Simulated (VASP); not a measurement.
# Ir in VASP: relaxation of the atoms with PBE

Aim: the relaxation of the atoms of Ir with PBE.

All numbers are computed with VASP 6.6.1; they aren't measurements. Logs are shortened: lines on timing, memory, paths and dates and some standing lists are left out, and cuts for length are marked.

## Step 1: The cell of the first run

The cell holds a slab with vacuum, 5 atoms: a = 2.737 Å, b = 2.737 Å, c = 23.939 Å, α = 90.00°, β = 90.00°, γ = 120.00°.

## Step 2: Relaxation of the atoms, PBE

Input file INCAR:

```
PREC = Accurate
ENCUT = 520
EDIFF = 1E-7
ISMEAR = 0
SIGMA = 0.1
LREAL = False
LASPH = True
NELM = 80
ALGO = Normal
ISIF = 2
LWAVE = False
LCHARG = False
LDIPOL = True
IDIPOL = 3
DIPOL = 0.5 0.5 0.500
GGA = PE
IBRION = 2
NSW = 80
EDIFFG = -0.02
```

Input file KPOINTS:

```
Automatic mesh
0
Gamma
  15 15 1
```

Input file POSCAR:

```
Ir
1.0
    2.7369647136      0.0000000000      0.0000000000
   -1.3684823568      2.3702809712      0.0000000000
    0.0000000000      0.0000000000     23.9388893231
Ir
5
Direct
    0.6666666667      0.3333333333      0.3132977432
    0.3333333333      0.6666666667      0.4066488716
    0.0000000000      0.0000000000      0.5000000000
    0.6666666667      0.3333333333      0.5933511284
    0.3333333333      0.6666666667      0.6867022568
```

Potentials or basis: VASP PAW PBE potentials, release 64 (Ir).

Command:

```console
$ cat potpaw_PBE.64/Ir/POTCAR > POTCAR
$ mpirun -np 1 vasp_std > vasp.out
```

OUTCAR:

```text
PREC = Accurate
   ENCUT = 520
   EDIFF = 1E-7
   ISMEAR = 0
   LREAL = False
   LASPH = True
   NELM = 80
   ISIF = 2
   GGA = PE
   IBRION = 2
   NSW = 80
   EDIFFG = -0.02

 ion  position               nearest neighbor table
   1  0.667  0.333  0.313-   2 2.74   2 2.74   2 2.74
   2  0.333  0.667  0.407-   1 2.74   1 2.74   3 2.74   3 2.74   3 2.74   1 2.74
   3  0.000  0.000  0.500-   2 2.74   4 2.74   2 2.74   4 2.74   4 2.74   2 2.74
   4  0.667  0.333  0.593-   5 2.74   5 2.74   3 2.74   3 2.74   3 2.74   5 2.74
   5  0.333  0.667  0.687-   4 2.74   4 2.74   4 2.74

  LATTYP: Found a hexagonal cell.
 ALAT       =     2.7369647136
 C/A-ratio  =     8.7465100314

  Lattice vectors:

 A1 = (   2.7369647136,   0.0000000000,   0.0000000000)
 A2 = (  -1.3684823568,   2.3702809712,   0.0000000000)
 A3 = (   0.0000000000,   0.0000000000,  23.9388893231)

Analysis of symmetry for initial positions (statically):
=====================================================================
 Subroutine PRICEL returns:
 Original cell was already a primitive cell.

 Routine SETGRP: Setting up the symmetry group for a
 hexagonal supercell.

 Subroutine GETGRP returns: Found 12 space group operations
 (whereof 12 operations were pure point group operations)
 out of a pool of 24 trial point group operations.

The static configuration has the point symmetry D_3d.

Analysis of symmetry for dynamics (positions and initial velocities):
=====================================================================
 Subroutine PRICEL returns:
 Original cell was already a primitive cell.

 Routine SETGRP: Setting up the symmetry group for a
 hexagonal supercell.

 Subroutine GETGRP returns: Found 12 space group operations
 (whereof 12 operations were pure point group operations)
 out of a pool of 24 trial point group operations.

The dynamic configuration has the point symmetry D_3d.

 Subroutine INISYM returns: Found 12 space group operations
 (whereof 12 operations are pure point group operations),
 and found     1 'primitive' translations

----------------------------------------------------------------------------------------

                                     Primitive cell

  volume of cell :     155.3006

  direct lattice vectors                    reciprocal lattice vectors
[... 111 lines left out ...]
   IMIX   =      4    mixing-type and parameters
     AMIX     =   0.40;   BMIX     =  1.00
     AMIX_MAG =   1.60;   BMIX_MAG =  1.00
  volume/ion in A,a.u.               =      31.06       209.60
  Fermi-wavevector in a.u.,A,eV,Ry     =   1.083315  2.047168 15.967401  1.173571
  Thomas-Fermi vector in A             =   2.219378
   LORBIT       =      0    0 simple, 1 ext, 2 COOP (PROOUT), +10 PAW based schemes
   GGA     = PE    functional components
   LHFCALC =     F    Hartree Fock is set to
   AEXX    =    0.0000 exact exchange contribution
   IVDW    =     0    specifies the selected vdW correction
   LEPSILON=     F    determine dielectric tensor
   LRPA    =     F    only Hartree local field effects (RPA)
 conjugate gradient relaxation of ions
 non-spin polarized calculation
 Gauss-broadening in eV      SIGMA  =   0.10
  energy-cutoff  :      520.00
  volume of cell :      155.30
 maximum number of plane-waves:      4221
   NGX = 11   NGY = 11   NGZ = 89

--------------------------------------- Ionic step        1  -------------------------------------------

 number of electron      45.0000001 magnetization

 Free energy of the ion-electron system (eV)
  ---------------------------------------------------
  ext. energy  EPLUGINS =         0.00000000
  ---------------------------------------------------
  free energy    TOTEN  =       -42.40539429 eV

  energy without entropy =      -42.37820906  energy(sigma->0) =      -42.39180167

------------------------ aborting loop because EDIFF is reached ----------------------------------------

  FORCE on cell =-STRESS in cart. coord.  units (eV):
  Direction    XX          YY          ZZ          XY          YZ          ZX
  --------------------------------------------------------------------------------------
  -------------------------------------------------------------------------------------
  Total       -4.3896525     -4.3896525     -2.5492843      0.0000000      0.0000000      0.0000000
  in kB      -45.2863901    -45.2863901    -26.3000047      0.0000000      0.0000000      0.0000000
  external PRESSURE =     -38.9575950 kB  Pullay stress =       0.0000000 kB
[... 176 lines left out ...]
  FREE ENERGIE OF THE ION-ELECTRON SYSTEM (eV)
  ---------------------------------------------------
  free  energy   TOTEN  =       -42.4271474592 eV

  energy  without entropy=      -42.4035965065  energy(sigma->0) =      -42.41537198

 dipolmoment           0.000000      0.000000      0.000000 electrons x Angstroem

--------------------------------------- Ionic step        6  -------------------------------------------

 number of electron      44.9999999 magnetization

 dipolmoment           0.000000      0.000000     -0.000000 electrons x Angstroem

 Free energy of the ion-electron system (eV)
  ---------------------------------------------------
  ext. energy  EPLUGINS =         0.00000000
  ---------------------------------------------------
  free energy    TOTEN  =       -42.42744687 eV

  energy without entropy =      -42.40416417  energy(sigma->0) =      -42.41580552

 E-fermi :   1.6747     XC(G=0):  -7.2469

 val. band max:        1.6145254050   @ k =   0.2667   0.0667   0.0000
 cond. band min:       1.6774855095   @ k =   0.2667   0.0000   0.0000
 fundamental gap:      0.0629601045
 Fermi energy:         1.6746966854

 k-point     1 :       0.0000    0.0000    0.0000
  band No.  band energies     occupation
      1      -8.8191      2.00000
      2      -7.8187      2.00000
      3      -6.5613      2.00000
      4      -5.9700      2.00000
      5      -5.9060      2.00000
      6      -2.3072      2.00000
[... 709 lines left out ...]
     26       5.9498      0.00000
     27       6.2527      0.00000

 [... further k-points ...]

------------------------ aborting loop because EDIFF is reached ----------------------------------------

 vacuum level on the upper side and lower side of the slab       (xc-potential included)        -0.080        -0.080

  FORCE on cell =-STRESS in cart. coord.  units (eV):
  Direction    XX          YY          ZZ          XY          YZ          ZX
  --------------------------------------------------------------------------------------
  -------------------------------------------------------------------------------------
  Total       -3.5638931     -3.5638931     -0.0154204      0.0000000      0.0000000      0.0000000
  in kB      -36.7673411    -36.7673411     -0.1590862      0.0000000      0.0000000      0.0000000
  external PRESSURE =     -24.5645895 kB  Pullay stress =       0.0000000 kB
[... 20 lines left out ...]
  FREE ENERGIE OF THE ION-ELECTRON SYSTEM (eV)
  ---------------------------------------------------
  free  energy   TOTEN  =       -42.4274468721 eV

  energy  without entropy=      -42.4041641743  energy(sigma->0) =      -42.41580552

 reached required accuracy - stopping structural energy minimisation

 vacuum level on the upper side and lower side of the slab         7.129         7.129
```

OSZICAR:

```text
N       E                     dE             d eps       ncg     rms          rms(c)
DAV:   1     0.462962801715E+03    0.46296E+03   -0.18768E+04  1458   0.147E+03
DAV:   2     0.509412831205E+00   -0.46245E+03   -0.43601E+03  1505   0.445E+02
DAV:   3    -0.417218076174E+02   -0.42231E+02   -0.39516E+02  2018   0.122E+02
[... 86 lines left out ...]
DAV:   6    -0.424274474915E+02    0.55001E-04   -0.33808E-04  2464   0.175E-01    0.151E-02
DAV:   7    -0.424274478206E+02   -0.32911E-06   -0.41314E-05  2204   0.610E-02    0.105E-02
DAV:   8    -0.424274471910E+02    0.62964E-06   -0.35771E-06  2102   0.137E-02    0.464E-03
DAV:   9    -0.424274469354E+02    0.25555E-06   -0.65629E-07  1753   0.637E-03    0.223E-03
DAV:  10    -0.424274468721E+02    0.63320E-07   -0.12758E-07   874   0.288E-03
   6 F= -.42427447E+02 E0= -.42415806E+02  d E =-.576932E-02
```

CONTCAR:

```text
Ir
   1.00000000000000
     2.7369647135999999    0.0000000000000000    0.0000000000000000
    -1.3684823568000000    2.3702809712000001    0.0000000000000000
     0.0000000000000000    0.0000000000000000   23.9388893230999997
  Ir
     5
Direct
     0.6666666667000030    0.3333333332999970    0.3154004292890873
     0.3333333332999970    0.6666666667000030    0.4067956163059894
     0.0000000000000000    0.0000000000000000    0.5000000000000000
     0.6666666667000030    0.3333333332999970    0.5932043836940105
     0.3333333332999970    0.6666666667000030    0.6845995707109124

  0.00000000E+00  0.00000000E+00  0.00000000E+00
  0.00000000E+00  0.00000000E+00  0.00000000E+00
  0.00000000E+00  0.00000000E+00  0.00000000E+00
  0.00000000E+00  0.00000000E+00  0.00000000E+00
  0.00000000E+00  0.00000000E+00  0.00000000E+00
```

It took 13 min on 1 thread of AMD EPYC (Zen 3), shared host; peak memory 0.28 GiB.

Results:

- Free energy: -42.4274 eV
- Energy gained by relaxing: 4.4 meV/atom
- Ionic steps: 6
- Largest force after relaxing: 0.008 eV/Å

Forces in eV/Å, atoms in the order of the input:
```
Ir   0.000  0.000 -0.007
Ir   0.000  0.000  0.008
Ir   0.000  0.000  0.000
Ir   0.000  0.000 -0.008
Ir   0.000  0.000  0.007
```

Step by step:
| step | energy change (eV) | largest force (eV/Å) | pressure (GPa) |
| --- | --- | --- | --- |
| 1 | 0.0000 | 0.4514 | -3.90 |
| 2 | -0.0163 | 0.1245 | -3.29 |
| 3 | -0.0163 | 0.1354 | -3.28 |
| 4 | -0.0188 | 0.1052 | -3.07 |
| 5 | -0.0218 | 0.0384 | -2.65 |
| 6 | -0.0221 | 0.0079 | -2.46 |

Final structure:
```yaml
crystal:
  lattice:
    - [2.73696, 0.00000, 0.00000]
    - [-1.36848, 2.37028, 0.00000]
    - [0.00000, 0.00000, 23.93889]
  atoms:
    - { symbol: Ir, position: [0.66667, 0.33333, 0.31540] }
    - { symbol: Ir, position: [0.33333, 0.66667, 0.40680] }
    - { symbol: Ir, position: [0.00000, 0.00000, 0.50000] }
    - { symbol: Ir, position: [0.66667, 0.33333, 0.59320] }
    - { symbol: Ir, position: [0.33333, 0.66667, 0.68460] }
```

Caveat: the highest band isn't always empty, so the run may have too few bands; spin-orbit coupling is left out, which moves the levels of the heavy elements.

A second look at the settings:

There is a warning in the output of the VASP run above:

```
Your highest band is occupied at some k-points! Unless you are
performing a calculation for an insulator or semiconductor, without
unoccupied bands, you have included TOO FEW BANDS!! Please increase
the parameter NBANDS in file INCAR to ensure that the highest band
is unoccupied at all k-points. It is always recommended to include
a few unoccupied bands to accelerate the convergence of
molecular-dynamics runs (even for insulators or semiconductors),
since the presence of unoccupied bands improves wavefunction
prediction and helps to suppress 'band-crossings'.
```

With 27 bands the highest one wasn't always empty. A run without an empty band can't tell whether further states should be occupied, and if they should, its results are off.

So the calculation was run again with this line in the INCAR, and nothing else changed:

```
NBANDS = 38
```

The warning no longer appears.

|  | first run | second run |
| --- | --- | --- |
| energy per atom, σ → 0 (eV) | -8.4832 | -8.4832 |
| pressure (GPa) | -2.46 | -2.46 |

Here the values hardly move, which could only be known by checking.

Both runs used VASP 6.6.1, the later one in a build with local bug fixes. The second took 11 min on one core of an Intel Xeon Platinum 8259CL, on a shared host.
